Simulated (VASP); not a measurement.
# GW-BSE spectrum of HgS, part 3 of 3

Aim: the optical spectrum of HgS with the electron-hole interaction. The cell has space group P3_221, a computed entry that need not be the common form of this compound. The start is a computed cell from the Materials Project.

VASP 6.6.1, plane waves and PAW; the level of theory is named at each step.

So far, quasiparticle gap on the mesh (eV): step 4 (G0W0) 3.19.

## Step 6: Without the electron-hole attraction

This step: BSE on G0W0 on PBE, without the electron-hole attraction; plane waves and PAW (Hg_sv_GW, S_GW) (VASP 6.6.1).

LADDER = .FALSE. removes the attraction and keeps the local fields, which shows what the attraction does.

File INCAR:

```
SYSTEM = HgS
PREC = Accurate
ENCUT = 330
ISMEAR = 0
SIGMA = 0.01
LREAL = .FALSE.
GGA = PE
NBANDS = 384
ALGO = BSE
NBANDSO = 5
NBANDSV = 5
OMEGAMAX = 25
NEDOS = 1000
CSHIFT = 0.1
PRECFOCK = Fast
LWAVE = .FALSE.
LCHARG = .FALSE.
ENCUTGW = 100
ANTIRES = 0
LADDER = .FALSE.
```

File POSCAR:

```
HgS
1.0
    4.4307081365      0.0000000000      0.0000000000
   -2.2153540683      3.8371058030      0.0000000000
    0.0000000000      0.0000000000      9.7455910000
Hg S
3 3
Direct
    0.2415500000      0.0000000000      0.6666666700
    0.7584500000      0.7584500000      0.0000000000
    0.0000000000      0.2415500000      0.3333333300
    0.5434880000      0.0000000000      0.1666666700
    0.4565120000      0.4565120000      0.5000000000
    0.0000000000      0.5434880000      0.8333333300
```

File KPOINTS:

```
Automatic mesh
0
Gamma
6 6 2
0 0 0
```

PAW data sets: Hg_sv_GW and S_GW (PBE family, release 64).

On the command line:

```
$ mpirun -np 8 vasp_std
```

Log:

```text
[banner, memory and clock lines left out]
 LDA part: xc-table for (Slater+PW92), standard interpolation
 found WAVECAR, reading the header
 POSCAR, INCAR and KPOINTS ok, starting setup
 FFT: planning ... GRIDC
 FFT: planning ... GRID_SOFT
 FFT: planning ... GRID
 reading WAVECAR
 the WAVECAR file was read successfully
 initial charge from wavefunction
 available memory per node:     69.28 GB, setting MAXMEM to     70945

 Doing            0  frequencies on each core in blocks of            0
 parallelization over k-points
 Using distributed matrix
 Using distributed eigensolver
 allocating two-electron 4 orbital integral table    5    5    5    5
 BSE setting up matrix
 available memory per node:     68.87 GB, setting MAXMEM to     70522
 Calculate matrix elements of the BSE Hamiltonian:
 Workload is divided into blocks of two-electron 4 orbital integrals computed in
  parallel.
 Each block/integral has dimensions  of (   5,   5,   5,   5) orbitals
 Total number of blocks/integrals:                 2628
 Number of spins:                                     1
 Number of kpoints:                                  72
 Spin channel:                                        1
  Number of blocks of unoccupied bands:               1
  Number of blocks of occupied bands:                 1
 Number of rows/columns of blocks:                   72

                                                        Time (sec)
               Integrals                 Ranks       Real         CPU
  [         1 -        576/      2628]     8         3.72        0.00
  [       577 -       1152/      2628]     8         8.02        0.00
  [      1153 -       1728/      2628]     8        12.11        0.00
  [      1729 -       2304/      2628]     8        16.10        0.00
  [      2305 -       2592/      2628]     8        17.50        0.00
  [      2593 -       2628/      2628]     8        17.88        0.00

[... 7 parts as in an earlier step ...]
```

Elapsed: 25 s, on 8 MPI ranks of AMD EPYC 7R43, shared host; peak memory 2.8 GiB.

From OUTCAR (step 6):

```text
   NELECT =      78.0000    total number of electrons

 E-fermi :   3.0078

[... 9 parts as in an earlier step ...]

[... 1 further part left out ...]
```

This step gave:

```yaml
lowest_excitation: 3.200 eV
```

The imaginary dielectric function has structure finer than the step of the table below, so its rows give means over 1 eV, whole bins alone (the curve runs from 0 to 25 eV). Peaks (eV: height): xx 5.8: 8.55, 7.3: 5.89, 11.0: 11.5; yy 5.8: 8.55, 7.3: 5.89, 11.0: 11.6; zz 4.8: 11.3, 5.3: 14.3, 5.8: 10.9, 6.6: 7.83, 7.2: 13.5.

From 5 filled and 5 empty bands alone, without any pair above OMEGAMAX = 25 eV, so strength is missing wherever others contribute; lines are broadened by CSHIFT, which also makes the tail under the first line. The imaginary dielectric function by photon energy; means over each step:

```tsv
photon energy (eV)	xx	yy	zz
1	0.0146	0.0146	0.0246
2	0.0375	0.0375	0.0638
3	0.141	0.141	0.208
4	0.912	0.912	1.74
5	4.68	4.68	9.97
6	6.48	6.48	7.69
7	4.43	4.43	8.94
8	2.30	2.30	2.38
9	0.592	0.594	0.347
10	0.255	0.262	0.0835
11	3.63	3.62	0.0462
12	0.182	0.176	0.0288
13	0.0471	0.0466	0.0199
14	0.0241	0.0240	0.0145
15	0.0153	0.0152	0.0110
16	0.0106	0.0106	0.00853
17	0.00790	0.00789	0.00679
18	0.00610	0.00609	0.00551
19	0.00486	0.00484	0.00456
20	0.00396	0.00396	0.00381
21	0.00327	0.00326	0.00322
22	0.00274	0.00273	0.00275
23	0.00233	0.00232	0.00236
24	0.00200	0.00199	0.00205
```

The lowest excitation lies at 3.200 eV, +355 meV against the Tamm-Dancoff singlet. Peak heights aren't converged with the mesh, least of all at the onset.

## Step 7: Independent quasiparticles

This step: BSE on G0W0 on PBE, independent quasiparticles; plane waves and PAW (Hg_sv_GW, S_GW) (VASP 6.6.1).

With LADDER and LHARTREE off the pairs don't interact at all, so the lowest line must equal the direct gap.

Changes to INCAR since step 6:

```diff
@@ -20 +20,2 @@
 LADDER = .FALSE.
+LHARTREE = .FALSE.
```

POSCAR is that of step 6.

KPOINTS is that of step 6.

On the command line:

```
$ mpirun -np 8 vasp_std
```

Log:

```text
[banner, memory and clock lines left out]
 LDA part: xc-table for (Slater+PW92), standard interpolation
 found WAVECAR, reading the header
 POSCAR, INCAR and KPOINTS ok, starting setup
 FFT: planning ... GRIDC
 FFT: planning ... GRID_SOFT
 FFT: planning ... GRID
 reading WAVECAR
 the WAVECAR file was read successfully
 initial charge from wavefunction
 available memory per node:     71.64 GB, setting MAXMEM to     73357

 Doing            0  frequencies on each core in blocks of            0
 parallelization over k-points
 Using distributed matrix
 Using distributed eigensolver
 allocating two-electron 4 orbital integral table    5    5    5    5
 BSE setting up matrix
 available memory per node:     71.29 GB, setting MAXMEM to     72998
 Calculate matrix elements of the BSE Hamiltonian:
 Workload is divided into blocks of two-electron 4 orbital integrals computed in
  parallel.
 Each block/integral has dimensions  of (   5,   5,   5,   5) orbitals
 Total number of blocks/integrals:                 2628
 Number of spins:                                     1
 Number of kpoints:                                  72
 Spin channel:                                        1
  Number of blocks of unoccupied bands:               1
  Number of blocks of occupied bands:                 1
 Number of rows/columns of blocks:                   72

                                                        Time (sec)
               Integrals                 Ranks       Real         CPU
  [         1 -        576/      2628]     8         0.38        0.00
  [       577 -       1152/      2628]     8         0.75        0.00
  [      1153 -       1728/      2628]     8         1.11        0.00
  [      1729 -       2304/      2628]     8         1.47        0.00
  [      2305 -       2592/      2628]     8         1.65        0.00
  [      2593 -       2628/      2628]     8         1.68        0.00

[... 7 parts as in an earlier step ...]
```

The job ended after 10 s (8 MPI ranks; peak memory 2.7 GiB; 76 s of CPU time).

Parts of OUTCAR (step 7):

```text
   NELECT =      78.0000    total number of electrons

 E-fermi :   3.0078

[... 9 parts as in an earlier step ...]

[... 1 further part left out ...]
```

Numbers from this step:

- lowest excitation: 3.194 eV

The imaginary dielectric function has structure finer than the step of the table below, so its rows give means over 1 eV, whole bins alone (the curve runs from 0 to 25 eV). Peaks (eV: height): xx 5.7: 12.2, 7.3: 5.88; zz 4.8: 12.6, 5.3: 15.9, 5.7: 13.6, 6.3: 10.8, 6.9: 10.00.

From 5 filled and 5 empty bands alone, without any pair above OMEGAMAX = 25 eV, so strength is missing wherever others contribute; lines are broadened by CSHIFT, which also makes the tail under the first line. Imaginary dielectric function against photon energy; means over each step:

```tsv
photon energy (eV)	xx	zz
1	0.0186	0.0273
2	0.0481	0.0715
3	0.162	0.243
4	1.27	2.10
5	6.80	11.5
6	8.46	9.90
7	5.06	6.24
8	1.49	1.09
9	0.277	0.217
10	0.0595	0.0659
11	0.0321	0.0381
12	0.0206	0.0250
13	0.0143	0.0176
14	0.0105	0.0130
15	0.00796	0.00995
16	0.00623	0.00780
17	0.00496	0.00626
18	0.00405	0.00511
19	0.00334	0.00422
20	0.00280	0.00354
21	0.00236	0.00301
22	0.00202	0.00257
23	0.00174	0.00222
24	0.00151	0.00193
```

The lowest excitation lies at 3.194 eV, +349 meV against the Tamm-Dancoff singlet. Peak heights aren't converged with the mesh, least of all at the onset.

## Step 8: Summary

This step: BSE on G0W0 on PBE; plane waves and PAW (VASP 6.6.1).

No new run; the numbers come from the runs before.

Cost is wall time times ranks on a shared host, for this step alone, without the steps before it. Excitations by level:

```tsv
level	first excitation (eV)	cost (core minutes)
BSE, Tamm-Dancoff	2.845	5.47
without the electron-hole attraction	3.2	3.33
independent quasiparticles	3.194	1.39
```

## Step 9: Results

| Quantity | Value |
| --- | --- |
| BSE, Tamm-Dancoff | lowest vertical excitation 2.845 eV; direct gap 3.194 eV |
| without the electron-hole attraction | lowest vertical excitation 3.200 eV; direct gap 3.194 eV |
| independent quasiparticles | lowest vertical excitation 3.194 eV; direct gap 3.194 eV |

**Reading.** The Bethe-Salpeter equation puts the lowest vertical singlet excitation at 2.845 eV, 0.35 eV below the direct gap of 3.194 eV; the states within 10 meV of it carry 8 % of the strength of the strongest such group among the lowest 40 states. The attraction moves the centre of weight of eps2 xx over the computed range by -1.06 eV against the run without the attraction, a shift that holds the same mesh error. The binding energy was not obtained: in a well-screened crystal the exciton spreads over many cells, and on this mesh its distance from the gap is set by the mesh and is far too large. On such a mesh the heights of single peaks aren't converged either. Bands, response cutoff and mesh of the GW step weren't tested in this session. Only the bands set by NBANDSO and NBANDSV form pairs, and any pair above OMEGAMAX = 25 eV is dropped, so the spectrum is that of this window; the window can cut degenerate bands, and the ratio of directions in the curves is that of the window, not of the crystal. VASP warned in the GW step that its automatic frequency mesh may not suit quasiparticle energies. Spin-orbit coupling is left out; with Hg in the cell it can split or shift band edges, by an amount that depends on which atoms form them and isn't tested here, and in small-gap compounds of such heavy atoms it can invert the bands. Not tabulated here, as repeats of values shown or as unfit to read for their mesh, reference level or band range: eps2 curves (empty bands); eps1 curves and static values (BSE, empty bands, independent quasiparticles, without the electron-hole attraction); exciton binding energies (BSE); line lists of runs without attraction (independent quasiparticles, without the electron-hole attraction).

## Rerun on a finer frequency grid

The run discussed here is from an earlier part, so its input isn't shown above.

One thing was left open. The log of the G0W0 run says:

```text
 -----------------------------------------------------------------------------
|                                                                             |
|           W    W    AA    RRRRR   N    N  II  N    N   GGGG   !!!           |
|           W    W   A  A   R    R  NN   N  II  NN   N  G    G  !!!           |
|           W    W  A    A  R    R  N N  N  II  N N  N  G       !!!           |
|           W WW W  AAAAAA  RRRRR   N  N N  II  N  N N  G  GGG   !            |
|           WW  WW  A    A  R   R   N   NN  II  N   NN  G    G                |
|           W    W  A    A  R    R  N    N  II  N    N   GGGG   !!!           |
|                                                                             |
|     Automatic setting of frequency mesh for GW failed. Frequency mesh       |
|     properly not suitable for determining QP energies. Consider             |
|     increasing number of kpoints.                                           |
|                                                                             |
 -----------------------------------------------------------------------------
```

With NOMEGA = 48 and the range left to VASP, the grid reaches 223 eV, and near 10 eV its points lie 1.52 eV apart. Its first step, 1.62 eV, is too large beside a starting gap of 1.68 eV. The warning suggests more k points, but the grid itself can be refined on the same mesh. A coarse grid also brings a wide broadening, because the default CSHIFT goes as OMEGAMAX/NOMEGA, and that shifts the quasiparticle levels.

The cure is more frequencies, with the end of the grid's dense part (OMEGAMAX) set by hand. CSHIFT is fixed as well, or the broadening would change with every grid. After a fresh ground state and empty bands, the GW step runs with these changes:

```diff
-NOMEGA = 48
+NOMEGA = 384
+MAXMEM = 1400
+OMEGAMAX = 30
+CSHIFT = 0.2
```

MAXMEM only caps each rank's memory. Started by `mpirun -np 32 vasp_std`, it gives these band edges in OUTCAR:

```text
 k-point   8 :       0.0000    0.0000    0.5000
  band No.  KS-energies  QP-energies   sigma(KS)   V_xc(KS)     V^pw_x(r,r')   Z            occupation Imag(sigma)
    ...
     39       2.2731       1.7358     -14.9131     -14.1745     -17.3195       0.7275       2.0000       0.0460
    ...
 k-point   1 :       0.0000    0.0000    0.0000
  band No.  KS-energies  QP-energies   sigma(KS)   V_xc(KS)     V^pw_x(r,r')   Z            occupation Imag(sigma)
    ...
     40       3.9578       4.3817     -13.7288     -14.2800     -11.1634       0.7691       0.0000      -0.0314
```

One finer run alone wouldn't show convergence, so it is part of a series:

| run | NOMEGA | OMEGAMAX (eV) | CSHIFT (eV) | spacing near 10 eV (eV) | grid warning | gap (eV) | wall time |
| --- | --- | --- | --- | --- | --- | --- | --- |
| first run | 48 | default | default | 1.52 | yes | 3.191 | 57 min |
| the same again | 48 | default | default | 1.52 | yes | 3.191 | 19 min |
| test | 192 | 30 | 0.4 | 0.30 | no | 2.659 | 23 min |
| test | 192 | 30 | 0.2 | 0.30 | no | 2.644 | 21 min |
| rerun | 384 | 30 | 0.2 | 0.15 | no | 2.646 | 22 min |

Doubling the grid from 192 to 384 points moves the gap by 2 meV, and the warning is gone. Halving the broadening from 0.4 to 0.2 eV moves it by 15 meV. So the frequency integration is now good to about 0.02 eV. The first run was on 8 MPI ranks of AMD EPYC 7R43 (Zen 3), shared host. The new runs used another build of VASP 6.6.1, on 32 MPI ranks of AMD EPYC (Zen 4) in a virtual machine, shared host.

The Bethe-Salpeter steps read the quasiparticle levels and the screening, so they were run again on the new ones:

| step | lowest excitation, first (eV) | rerun (eV) | below the direct gap, first (eV) | below it, rerun (eV) | wall time |
| --- | --- | --- | --- | --- | --- |
| BSE, Tamm-Dancoff | 2.845 | 2.369 | 0.349 | 0.281 | 41 s → 15 s |
| without the electron-hole attraction | 3.200 | 2.657 | -0.006 | -0.006 | 25 s → 11 s |
| independent quasiparticles | 3.194 | 2.651 | 0.000 | 0.000 | 10 s → 6.4 s |

The quasiparticle gap on this mesh is 2.65 eV, not 3.19 eV: the first grid put it 0.54 eV (21 %) too high. The smallest direct gap goes from 3.19 to 2.65 eV. Anything else that rests on VASP's first quasiparticle levels still carries the first grid's error. The reruns keep the bands, response cutoff and k mesh of the first, so they say nothing about convergence in those.

[Lines on the potential files, build, host, timing and source positions are cut from VASP's logs without a mark.]

[Logs are printed without paths, hosts, clocks, repeated set-up lines and the standing remarks that a program may print on its own settings, such as how far it seeks lower states.]

[Hosts, paths, dates, database ids (printed as entryN), source tags and the programs' standing remarks are cut or masked in the printed files.]

[Pressures printed for these runs are not shown converged in the cutoff: they can be off by several GPa and have the wrong sign.]

[In band tables of VASP the shares of atoms and orbitals are scaled to a sum of 1 inside the atoms' spheres.]
